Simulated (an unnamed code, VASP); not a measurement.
# Cross-check of WS2 between VASP and the unnamed code

Wanted: the spread between two codes on one cell, functional and k mesh. The cell is taken from a series of runs on this material, whose earlier steps may have relaxed, scaled, displaced or heated it; both programs get it as it stands.

Method: plane waves, with VASP 6.6.1 beside it; PBEsol, in the unnamed code.

## 1. The structure

The cell holds 3 atoms: 1 W and 2 S. Cell: a = 3.146 Å, b = 3.146 Å, c = 30.000 Å, α = 90.0°, β = 90.0°, γ = 120.0°. Vacuum lies along c.

As a file:

```xyz
3
Lattice="3.1457 0.0000 0.0000 -1.5728 2.7242 0.0000 0.0000 0.0000 30.0000" Properties=species:S:1:pos:R:3
W     0.0000    1.8162   10.0000
S     1.5728    0.9081   11.5668
S     1.5728    0.9081    8.4332
```

## 2. VASP: zone-centre phonons, PBEsol

Second derivatives magnify differences that forces hide, and they need a tight electronic threshold.

Lines of VASP's logs that name or quote its potential files are left out.

INCAR reads:

```
SYSTEM = WS2
PREC = Accurate
ENCUT = 600
EDIFF = 1E-08
NELM = 120
ISMEAR = 0
SIGMA = 0.01
LREAL = .FALSE.
ALGO = Normal
GGA = PS
NBANDS = 15
LASPH = .TRUE.
LORBIT = 11
LWAVE = .FALSE.
LCHARG = .FALSE.
ISIF = 2
LDIPOL = .TRUE.
IDIPOL = 3
DIPOL = 0.5 0.5 0.333
LVHAR = .TRUE.
IBRION = 8
GGA_COMPAT = .FALSE.
EFERMI = MIDGAP
NELMDL = -8
KPAR = 2
```

POSCAR reads:

```
WS2
1.0
    3.1456668294      0.0000000000      0.0000000000
   -1.5728334147      2.7242273861      0.0000000000
    0.0000000000      0.0000000000     30.0000000000
W S
1 2
Direct
    0.3333333333      0.6666666667      0.3333333333
    0.6666666666      0.3333333334      0.3855613026
    0.6666666666      0.3333333334      0.2811053640
```

KPOINTS reads:

```
Automatic mesh
0
Gamma
12 12 1
0 0 0
```

Potentials, in the order of the species: W and S (PBE family, release 64).

The run is started by

```bash
> mpirun -np 2 vasp_std
```

Numbers of over 12 decimals in the logs are rounded to 6 here.

Log:

```text
[banner, memory and clock lines left out]
running    2 mpi-ranks, on    1 nodes
 distrk:  each k-point on    1 cores,    2 groups
 distr:  one band on    1 cores,    1 groups

 POSCAR found type information on POSCAR W S
 POSCAR found :  2 types and       3 ions
|                                                                             |
|               ----> ADVICE to this user running VASP <----                  |
|                                                                             |
|     You enforced a specific xc type in the INCAR file but a different       |
|     [... a line on the potential file left out ...]
|     I HOPE YOU KNOW WHAT YOU ARE DOING!                                     |
|                                                                             |

 LDA part: xc-table for (Slater+PW92), standard interpolation
 POSCAR, INCAR and KPOINTS ok, starting setup
 FFT: planning ... GRIDC
 FFT: planning ... GRID_SOFT
 FFT: planning ... GRID
 WAVECAR not read
 entering main loop
       N       E                     dE             d eps       ncg     rms          rms(c)
DAV:   1     0.145496802432E+03    0.14550E+03   -0.62091E+03   570   0.955E+02
DAV:   2    -0.879977013856E+01   -0.15430E+03   -0.14245E+03  1020   0.168E+02
DAV:   3    -0.262908982561E+02   -0.17491E+02   -0.17344E+02   801   0.726E+01
DAV:   4    -0.266488180557E+02   -0.35792E+00   -0.35638E+00   769   0.129E+01
DAV:   5    -0.266575156308E+02   -0.86976E-02   -0.86943E-02   781   0.192E+00
DAV:   6    -0.266579067109E+02   -0.39108E-03   -0.39107E-03   799   0.413E-01
DAV:   7    -0.266579188675E+02   -0.12157E-04   -0.12156E-04   824   0.679E-02
DAV:   8    -0.266579195500E+02   -0.68252E-06   -0.68238E-06   815   0.154E-02    0.291E+01
DAV:   9    -0.255330630977E+02    0.11249E+01   -0.29182E+00   855   0.124E+01    0.127E+01
DAV:  10    -0.253831028351E+02    0.14996E+00   -0.10328E+00   738   0.800E+00    0.587E+00
DAV:  11    -0.253127743627E+02    0.70328E-01   -0.15316E-01   717   0.344E+00    0.957E-01
DAV:  12    -0.253114358234E+02    0.13385E-02   -0.28307E-02   815   0.116E+00    0.513E-01
DAV:  13    -0.253094796760E+02    0.19561E-02   -0.78978E-03   773   0.639E-01    0.179E-01
DAV:  14    -0.253094396397E+02    0.40036E-04   -0.62037E-04   752   0.203E-01    0.504E-02
[...]
DAV:  23    -0.253097810370E+02   -0.88772E-05   -0.27846E-07   731   0.155E-03    0.610E-04
DAV:  24    -0.253097842836E+02   -0.32465E-05   -0.86021E-08   743   0.877E-04    0.210E-04
DAV:  25    -0.253097864264E+02   -0.21429E-05   -0.51277E-08   661   0.560E-04    0.962E-05
DAV:  26    -0.253097869452E+02   -0.51872E-06   -0.35061E-09   688   0.228E-04    0.123E-04
DAV:  27    -0.253097871645E+02   -0.21928E-06   -0.92593E-10   509   0.122E-04    0.421E-05
DAV:  28    -0.253097872108E+02   -0.46312E-07    0.53595E-10   621   0.685E-05    0.310E-05
DAV:  29    -0.253097872350E+02   -0.24229E-07    0.63981E-10   481   0.404E-05    0.156E-05
DAV:  30    -0.253097872376E+02   -0.26132E-08    0.79404E-10   621   0.195E-05
   1 F= -.25309787E+02 E0= -.25309787E+02  d E =0.000000E+00
 Linear response reoptimize wavefunctions to high precision
DAV:   1    -0.253097872390E+02   -0.13804E-08    0.81491E-10   481   0.985E-06
DAV:   2    -0.253097872390E+02   -0.63665E-11    0.82056E-10   621   0.433E-06
 Linear response DOF=           4
 Linear response progress:
  Degree of freedom:   1/  4
       N       E                     dE             d eps       ncg     rms          rms(c)
RMM:   1    -0.113758323390E+00   -0.11376E+00   -0.10499E-01  4237   0.180E+00
RMM:   2    -0.108766308464E+00    0.49920E-02   -0.34609E-03  3521   0.372E-01    0.191E-01
RMM:   3    -0.108151854270E+00    0.61445E-03   -0.35582E-04  3503   0.104E-01    0.114E-01
RMM:   4    -0.107943978525E+00    0.20788E-03   -0.41933E-04  3460   0.122E-01    0.152E-02
RMM:   5    -0.107981150653E+00   -0.37172E-04   -0.74381E-06  3900   0.174E-02    0.359E-03
RMM:   6    -0.107988547465E+00   -0.73968E-05   -0.32586E-07  3847   0.318E-03    0.609E-04
RMM:   7    -0.107986552596E+00    0.19949E-05    0.16968E-07  4047   0.834E-04    0.198E-04
RMM:   8    -0.107985435696E+00    0.11169E-05    0.24764E-07  4025   0.325E-04    0.548E-05
RMM:   9    -0.107985361531E+00    0.74165E-07   -0.97930E-08  4172   0.157E-04    0.283E-05
RMM:  10    -0.107985395270E+00   -0.33739E-07   -0.11392E-07  4078   0.129E-04    0.409E-06
RMM:  11    -0.107985411971E+00   -0.16700E-07   -0.40721E-08  4380   0.105E-04    0.221E-06
RMM:  12    -0.107985417192E+00   -0.52212E-08   -0.31665E-08  4107   0.995E-05    0.804E-07
 first order change of Fermi-energy  -0.15766E-03
 force on displaced ion       1 direction 1 : -22.390  -0.001   0.000
 Linear response progress:
  Degree of freedom:   2/  4
       N       E                     dE             d eps       ncg     rms          rms(c)
RMM:   1    -0.169383459917E+00   -0.16938E+00   -0.14312E-01  1333   0.214E+00
RMM:   2    -0.149507965009E+00    0.19875E-01   -0.72940E-03   958   0.575E-01    0.301E-01
RMM:   3    -0.145241214855E+00    0.42668E-02   -0.12286E-02   989   0.413E-01    0.149E-01
RMM:   4    -0.144497506887E+00    0.74371E-03   -0.97525E-04   938   0.158E-01    0.861E-02
RMM:   5    -0.144588955545E+00   -0.91449E-04   -0.41587E-04   940   0.104E-01    0.469E-02
RMM:   6    -0.144801892787E+00   -0.21294E-03   -0.29748E-05   983   0.294E-02    0.556E-03
RMM:   7    -0.144804978775E+00   -0.30860E-05   -0.17672E-06   965   0.769E-03    0.297E-03
RMM:   8    -0.144859892683E+00   -0.54914E-04   -0.25109E-06   948   0.692E-03    0.222E-03
RMM:   9    -0.144869015123E+00   -0.91224E-05   -0.27011E-07   981   0.221E-03    0.148E-03
RMM:  10    -0.144882319761E+00   -0.13305E-04   -0.51025E-07  1015   0.230E-03    0.546E-04
RMM:  11    -0.144894836171E+00   -0.12516E-04   -0.95916E-08  1056   0.179E-03    0.452E-04
RMM:  12    -0.144897153373E+00   -0.23172E-05    0.27888E-07  1090   0.112E-03    0.324E-04
RMM:  13    -0.144899879738E+00   -0.27264E-05    0.13502E-06  1100   0.106E-03    0.145E-04
RMM:  14    -0.144898641725E+00    0.12380E-05   -0.59698E-07  1127   0.582E-04    0.136E-04
RMM:  15    -0.144898150294E+00    0.49143E-06   -0.18442E-07  1080   0.273E-04    0.114E-04
RMM:  16    -0.144896029152E+00    0.21211E-05    0.18631E-07  1141   0.342E-04    0.674E-05
RMM:  17    -0.144895815812E+00    0.21334E-06    0.44627E-08  1076   0.144E-04    0.401E-05
RMM:  18    -0.144895025258E+00    0.79055E-06   -0.81911E-08  1118   0.169E-04    0.139E-05
RMM:  19    -0.144894906046E+00    0.11921E-06    0.63370E-09  1087   0.125E-04    0.816E-06
RMM:  20    -0.144894838729E+00    0.67317E-07   -0.44089E-08  1102   0.124E-04    0.760E-06
RMM:  21    -0.144894846179E+00   -0.74507E-08   -0.45381E-08  1043   0.112E-04    0.361E-06
 first order change of Fermi-energy   0.22148E+00
 force on displaced ion       1 direction 3 :   0.000  -0.000 -30.261
 Linear response progress:
  Degree of freedom:   3/  4
       N       E                     dE             d eps       ncg     rms          rms(c)
RMM:   1    -0.930405202932E-01   -0.93041E-01    0.52439E-03  5318   0.208E+00
RMM:   2    -0.917574896097E-01    0.12830E-02   -0.22851E-03  3607   0.382E-01    0.129E-01
RMM:   3    -0.919526929415E-01   -0.19520E-03   -0.11571E-04  3691   0.687E-02    0.750E-02
RMM:   4    -0.922300687931E-01   -0.27738E-03   -0.73744E-05  3815   0.458E-02    0.136E-02
RMM:   5    -0.921721638818E-01    0.57905E-04   -0.38620E-06  3983   0.110E-02    0.506E-03
RMM:   6    -0.921501021605E-01    0.22062E-04   -0.70359E-07  4046   0.337E-03    0.235E-03
RMM:   7    -0.921595810794E-01   -0.94789E-05   -0.17533E-07  3956   0.146E-03    0.561E-04
RMM:   8    -0.921585219255E-01    0.10592E-05    0.13391E-06  4150   0.499E-04    0.144E-04
RMM:   9    -0.921580924298E-01    0.42950E-06   -0.14322E-07  4204   0.297E-04    0.825E-05
RMM:  10    -0.921579890371E-01    0.10339E-06   -0.38411E-07  4323   0.245E-04    0.578E-06
RMM:  11    -0.921580078696E-01   -0.18833E-07   -0.34506E-07  4544   0.226E-04    0.283E-06
RMM:  12    -0.921580037518E-01    0.41178E-08   -0.54822E-07  4293   0.222E-04    0.100E-06
RMM:  13    -0.921579930646E-01    0.10687E-07   -0.52228E-07  4126   0.220E-04    0.508E-07
RMM:  14    -0.921579921348E-01    0.92974E-09   -0.56383E-07  3495   0.219E-04    0.454E-07
RMM:  15    -0.921579919502E-01    0.18461E-09   -0.54452E-07  3440   0.219E-04    0.132E-07
RMM:  16    -0.921579917161E-01    0.23408E-09   -0.55786E-07  3303   0.219E-04    0.631E-08
 first order change of Fermi-energy   0.96921E-04
 force on displaced ion       2 direction 1 : -10.813   0.000   0.000
 Linear response progress:
  Degree of freedom:   4/  4
       N       E                     dE             d eps       ncg     rms          rms(c)
RMM:   1    -0.201433317681E+00   -0.20143E+00   -0.16950E-01  1618   0.253E+00
RMM:   2    -0.154562801011E+00    0.46871E-01   -0.19544E-02   967   0.837E-01    0.405E-01
RMM:   3    -0.149429029319E+00    0.51338E-02   -0.14407E-02  1024   0.451E-01    0.301E-01
RMM:   4    -0.148652568955E+00    0.77646E-03   -0.10882E-03   938   0.167E-01    0.176E-01
RMM:   5    -0.148896575218E+00   -0.24401E-03   -0.24167E-04   977   0.785E-02    0.413E-02
RMM:   6    -0.149089782209E+00   -0.19321E-03   -0.13376E-05   987   0.189E-02    0.122E-02
RMM:   7    -0.149169965747E+00   -0.80184E-04   -0.31280E-06   967   0.875E-03    0.481E-03
RMM:   8    -0.149222049472E+00   -0.52084E-04   -0.75348E-07   978   0.397E-03    0.260E-03
RMM:   9    -0.149277832690E+00   -0.55783E-04   -0.14998E-06   987   0.442E-03    0.164E-03
RMM:  10    -0.149342763749E+00   -0.64931E-04   -0.16253E-06  1039   0.421E-03    0.967E-04
RMM:  11    -0.149368345626E+00   -0.25582E-04   -0.89156E-07  1089   0.249E-03    0.318E-04
RMM:  12    -0.149374898852E+00   -0.65532E-05   -0.50438E-07  1066   0.140E-03    0.187E-04
RMM:  13    -0.149378881178E+00   -0.39823E-05   -0.36493E-07  1089   0.119E-03    0.158E-04
RMM:  14    -0.149376742396E+00    0.21388E-05   -0.94971E-07  1117   0.675E-04    0.752E-05
[...]
RMM:  19    -0.149372581016E+00    0.14186E-06   -0.25014E-07  1074   0.185E-04    0.316E-06
RMM:  20    -0.149372593954E+00   -0.12938E-07   -0.72226E-08  1016   0.173E-04    0.160E-06
RMM:  21    -0.149372656966E+00   -0.63012E-07   -0.18226E-08   995   0.172E-04    0.185E-06
RMM:  22    -0.149372700573E+00   -0.43607E-07   -0.36775E-08   995   0.170E-04    0.107E-06
RMM:  23    -0.149372788906E+00   -0.88333E-07   -0.39500E-08   956   0.170E-04    0.470E-07
RMM:  24    -0.149372822296E+00   -0.33390E-07   -0.44220E-08   872   0.169E-04    0.368E-07
RMM:  25    -0.149372850919E+00   -0.28623E-07   -0.43758E-08   933   0.169E-04    0.148E-07
RMM:  26    -0.149372853223E+00   -0.23038E-08   -0.44384E-08   790   0.169E-04    0.776E-08
 first order change of Fermi-energy   0.16667E+01
 force on displaced ion       2 direction 3 :  -0.000   0.000 -20.743
 Linear response finished
```

From OUTCAR (step 2):

```text
ion  position               nearest neighbor table
   1  0.333  0.667  0.333-   3 2.40   2 2.40   3 2.40   2 2.40   3 2.40   2 2.40
   2  0.667  0.333  0.386-   1 2.40   1 2.40   1 2.40
   3  0.667  0.333  0.281-   1 2.40   1 2.40   1 2.40

  LATTYP: Found a hexagonal cell.
 ALAT       =     3.1456668294
 C/A-ratio  =     9.5369286155

 Subroutine GETGRP returns: Found 12 space group operations
 (whereof  6 operations were pure point group operations)

The static configuration has the point symmetry C_3v.
 The point group associated with its full space group is D_3h.

 Found     19 irreducible k-points:

   k-points           NKPTS =     19   k-points in BZ     NKDIM =     19   number of bands    NBANDS=     15

   dimension x,y,z NGX =    28 NGY =   28 NGZ =  240
   dimension x,y,z NGXF=    56 NGYF=   56 NGZF=  480

   ENCUT  =  600.0 eV  44.10 Ry    6.64 a.u.   6.28  6.28 59.92*2*pi/ulx,y,z

   NELECT =      18.0000    total number of electrons

 k-points in reciprocal lattice and weights: Automatic mesh
   0.00000000  0.00000000  0.00000000       0.007
   0.08333333  0.00000000  0.00000000       0.042
   0.16666667  0.00000000  0.00000000       0.042
   0.25000000 -0.00000000  0.00000000       0.042
   0.33333333  0.00000000  0.00000000       0.042
   0.41666667 -0.00000000  0.00000000       0.042
   0.50000000 -0.00000000  0.00000000       0.021
   0.08333333  0.08333333  0.00000000       0.042
   0.16666667  0.08333333  0.00000000       0.083
[...]
0.33333333  0.25000000  0.00000000       0.083
   0.33333333  0.33333333  0.00000000       0.014

 dipolmoment           0.000000      0.000000      0.000000 electrons x Angstroem

 average (electrostatic) potential at core
       1 -48.6349       2 -94.7813       3 -94.7813

  Total       -0.1334177     -0.1334177     -0.0697244      0.0000000      0.0000000      0.0000000
  in kB       -0.8314700     -0.8314700     -0.4345282      0.0000000      0.0000000      0.0000000
  external PRESSURE =      -0.6991561 kB  Pullay stress =       0.0000000 kB

  energy-cutoff  :      600.00
  volume of cell :      257.09
      direct lattice vectors                 reciprocal lattice vectors
     3.145666829  0.000000000  0.000000000     0.317897621  0.183538277  0.000000000
    -1.572833415  2.724227386  0.000000000     0.000000000  0.367076554  0.000000000
     0.000000000  0.000000000 30.000000000     0.000000000  0.000000000  0.033333333

 POSITION                                       TOTAL-FORCE (eV/Angst)
 -----------------------------------------------------------------------------------
     -0.00000      1.81615     10.00000        -0.000000      0.000000     -0.000000
      1.57283      0.90808     11.56684         0.000000     -0.000000     -0.019593
      1.57283      0.90808      8.43316         0.000000     -0.000000      0.019593
 -----------------------------------------------------------------------------------
    total drift:                                0.000000     -0.000000      0.000001

 Eigenvectors and eigenvalues of the dynamical matrix
 ----------------------------------------------------

   1 f  =   14.060426 THz    88.344262 2PiTHz  469.005325 cm-1    58.149223 meV
             X         Y         Z           dx          dy          dz
     -0.000000  1.816152 10.000000    -0.000000   -0.000000   -0.454437
      1.572833  0.908076 11.566839     0.000000    0.000000    0.629876
      1.572833  0.908076  8.433161     0.000000    0.000000    0.629876

   2 f  =   12.628558 THz    79.347568 2PiTHz  421.243341 cm-1    52.227494 meV
             X         Y         Z           dx          dy          dz
     -0.000000  1.816152 10.000000    -0.000000   -0.000000    0.000000
      1.572833  0.908076 11.566839     0.000000    0.000000    0.707107
      1.572833  0.908076  8.433161     0.000000    0.000000   -0.707107

   3 f  =   10.728633 THz    67.409991 2PiTHz  357.868684 cm-1    44.370042 meV
             X         Y         Z           dx          dy          dz
     -0.000000  1.816152 10.000000    -0.508518   -0.000017    0.000000
      1.572833  0.908076 11.566839     0.608855    0.000020   -0.000000
      1.572833  0.908076  8.433161     0.608855    0.000020    0.000000

   4 f  =   10.728633 THz    67.409991 2PiTHz  357.868684 cm-1    44.370042 meV
             X         Y         Z           dx          dy          dz
     -0.000000  1.816152 10.000000     0.000017   -0.508518   -0.000000
      1.572833  0.908076 11.566839    -0.000020    0.608855   -0.000000
      1.572833  0.908076  8.433161    -0.000020    0.608855    0.000000

   5 f  =    8.915670 THz    56.018808 2PiTHz  297.394745 cm-1    36.872232 meV
             X         Y         Z           dx          dy          dz
     -0.000000  1.816152 10.000000     0.000000   -0.000000    0.000000
      1.572833  0.908076 11.566839    -0.707107   -0.000029   -0.000000
      1.572833  0.908076  8.433161     0.707107    0.000029    0.000000

   6 f  =    8.915670 THz    56.018808 2PiTHz  297.394745 cm-1    36.872232 meV
             X         Y         Z           dx          dy          dz
     -0.000000  1.816152 10.000000     0.000000   -0.000000   -0.000000
      1.572833  0.908076 11.566839     0.000029   -0.707107   -0.000000
      1.572833  0.908076  8.433161    -0.000029    0.707107    0.000000

   7 f/i=    0.000310 THz     0.001948 2PiTHz    0.010344 cm-1     0.001282 meV
             X         Y         Z           dx          dy          dz
     -0.000000  1.816152 10.000000    -0.856932    0.084127   -0.000000
      1.572833  0.908076 11.566839    -0.357856    0.035132   -0.000000
      1.572833  0.908076  8.433161    -0.357856    0.035132   -0.000000

   8 f/i=    0.000310 THz     0.001948 2PiTHz    0.010344 cm-1     0.001282 meV
             X         Y         Z           dx          dy          dz
     -0.000000  1.816152 10.000000     0.084127    0.856932    0.000000
      1.572833  0.908076 11.566839     0.035132    0.357856    0.000000
      1.572833  0.908076  8.433161     0.035132    0.357856    0.000000

   9 f/i=    0.869359 THz     5.462346 2PiTHz   28.998705 cm-1     3.595380 meV
             X         Y         Z           dx          dy          dz
     -0.000000  1.816152 10.000000    -0.000000   -0.000000    0.890779
      1.572833  0.908076 11.566839    -0.000000   -0.000000    0.321335
      1.572833  0.908076  8.433161    -0.000000   -0.000000    0.321335

 ELASTIC MODULI CONTR FROM IONIC RELAXATION (kBar)
 Direction    XX          YY          ZZ          XY          YZ          ZX
 --------------------------------------------------------------------------------
 XX        -101.5302    -74.5965   -235.7060     -0.0000      0.0000      0.0000
 YY         -74.5965   -101.5302   -235.7060      0.0000      0.0000     -0.0000
 ZZ        -235.7060   -235.7060   -630.8792      0.0000      0.0000     -0.0000
 XY          -0.0000      0.0000      0.0000    -13.4669     -0.0000     -0.0000
 YZ           0.0000      0.0000      0.0000     -0.0000   -331.4775     -0.0000
 ZX           0.0000     -0.0000     -0.0000      0.0000     -0.0000   -280.7798
 --------------------------------------------------------------------------------

 vacuum level on the upper side and lower side of the slab         2.353         2.353
```

This run has no spin polarisation, so a moment on W, if there is one, isn't seen. The gap is read on the k-mesh alone, so it is an upper bound where the band edges lie off the mesh. Energies printed during the response cycles are not total energies of the cell. The PAW data sets were made with PBE, which is usual practice but a small mismatch for other functionals. The data set W keeps the semicore shell frozen, which is cheaper and a little less accurate.

## Rerun: the dipole correction in a response run

The input of VASP's phonon run in step 2 combines linear response (IBRION = 8) with the dipole correction (LDIPOL). VASP doesn't warn of that, but in this version the combination can spoil the modes that move atoms along the normal. The modes show it: a free slab can be moved in any direction at no cost, so three of them must be zero, yet only two lie within 10 cm⁻¹ of zero.

The rerun leaves the dipole correction out. Changes to INCAR:

```diff
-LDIPOL = .TRUE.
-IDIPOL = 3
-DIPOL = 0.5 0.5 0.333
-LVHAR = .TRUE.
-KPAR = 2
+KPAR = 4
```

KPAR shares the k points among the ranks. Before and after:

| run | LDIPOL |
| --- | --- |
| first run | on |
| rerun | off |
| finite displacements | on |

The modes in cm⁻¹, with imaginary ones negative and each column sorted, so that a row need not be the same vibration throughout:

| no. | first run | rerun | finite displacements |
| --- | --- | --- | --- |
| 1 | -29.0 | 0.0 | 0.0 |
| 2 | 0.0 | 0.0 | 0.0 |
| 3 | 0.0 | 0.0 | 0.0 |
| 4 | 297.4 | 297.4 | 297.4 |
| 5 | 297.4 | 297.4 | 297.4 |
| 6 | 357.9 | 357.9 | 357.8 |
| 7 | 357.9 | 357.9 | 357.8 |
| 8 | 421.2 | 420.6 | 420.6 |
| 9 | 469.0 | 440.2 | 440.2 |

Finite displacements (IBRION = 6) are an independent check, and do work with the dipole correction. Row by row, the rerun and that check differ by at most 0.1 cm⁻¹. The first run was on 2 MPI ranks of Intel Xeon at 2.80GHz (Skylake/Cascade Lake), shared host. The new runs used another build of VASP 6.6.1, on 4 MPI ranks of AMD EPYC (Zen 4) in a virtual machine, shared host.

Row by row, the first run and the rerun differ most at no. 1 (-29.0 against 0.0 cm⁻¹) and no. 9 (469.0 against 440.2 cm⁻¹). The new values replace the first ones. The other numbers above are still those of the first settings.

(Part 1 of 2 ends here.)

[Lines on the potential files, build, host, timing and source positions are cut from VASP's logs without a mark.]

[Logs are printed without paths, hosts, clocks, repeated set-up lines and the standing remarks that a program may print on its own settings, such as how far it seeks lower states.]

[Hosts, paths, dates, database ids (printed as entryN), source tags and the programs' standing remarks are cut or masked in the printed files.]

[VASP runs that did not converge can be left out without a line of their own.]
